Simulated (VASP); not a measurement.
Here is a VASP 6.6.1 calculation.

Contents of INCAR:

```
PREC = Accurate
ENCUT = 520
EDIFF = 1E-7
ISMEAR = 1
SIGMA = 0.1
LREAL = False
LASPH = True
NELM = 120
ALGO = Normal
ISIF = 3
LWAVE = False
LCHARG = False
IBRION = 2
NSW = 90
EDIFFG = -0.01
LATTICE_CONSTRAINTS = .FALSE. .FALSE. .TRUE.
KPAR = 2
```

File KPOINTS:

```
Automatic mesh
0
Gamma
  19 19 5
```

The input POSCAR:

```
Re
1.0
    2.7416449600      0.0000000000      0.0000000000
   -1.3708224800      2.3743341700      0.0000000000
    0.0000000000      0.0000000000     17.6816232700
Re
8
Direct
    0.0000000000      0.0000000000      0.0000000000
    0.3333330000      0.6666670000      0.1250000000
    0.0000000000      0.0000000000      0.2500000000
    0.3333330000      0.6666670000      0.3750000000
    0.6666670000      0.3333330000      0.5000000000
    0.3333330000      0.6666670000      0.6250000000
    0.6666670000      0.3333330000      0.7500000000
    0.3333330000      0.6666670000      0.8750000000
```

Potentials or basis: VASP PAW LDA potentials, release 64 (Re).

Launch:

```sh
$ cat potpaw_LDA.64/Re/POTCAR > POTCAR
$ mpirun -np 2 vasp_std > vasp.out
```

Question: Predict the relaxed volume.

Answer: 14.38 Å³/atom.

Question: Estimate the relaxed cell.

Answer: a = 2.742 Å, b = 2.742 Å, c = 17.670 Å, α = 90.00°, β = 90.00°, γ = 120.00°.

Question: What does it give for the space group after relaxing (to 0.05 Å)?

Answer: P6_3/mmc (No. 194).

Stress tensor (GPa, compression positive):
```
0.22 0.00 0.00
0.00 0.22 0.00
0.00 0.00 0.00
```

 The run has no spin-orbit coupling, so splittings on Re are missing.

The LDA cell relaxation behind this (8 atoms in its input) needed 25 min (wall time) on 2 MPI ranks of Intel Xeon 6975P-C (Granite Rapids). The host was shared with other jobs, which can slow a run.

A closer look at the VASP input:

The output of the VASP run above holds a warning:

```
Your highest band is occupied at some k-points! Unless you are
performing a calculation for an insulator or semiconductor, without
unoccupied bands, you have included TOO FEW BANDS!! Please increase
the parameter NBANDS in file INCAR to ensure that the highest band
is unoccupied at all k-points. It is always recommended to include
a few unoccupied bands to accelerate the convergence of
molecular-dynamics runs (even for insulators or semiconductors),
since the presence of unoccupied bands improves wavefunction
prediction and helps to suppress 'band-crossings'.
```

With 33 bands the highest one wasn't always empty. A run without an empty band can't tell whether further states should be occupied, and if they should, its results are off.

So the calculation was run again with this line in the INCAR, and nothing else changed:

```
NBANDS = 47
```

The warning no longer appears.

|  | first run | second run |
| --- | --- | --- |
| relaxed volume per atom (Å³) | 14.38 | 14.38 |
| relaxed length of the third cell vector (Å) | 17.670 | 17.669 |

Here the values hardly move, which could only be known by checking. Both runs hold part of the cell fixed (LATTICE_CONSTRAINTS).

Both runs used VASP 6.6.1, the later one in a build with local bug fixes that don't change this comparison. The second took 37 min on one core of an Intel Xeon Platinum 8375C, on a shared host.
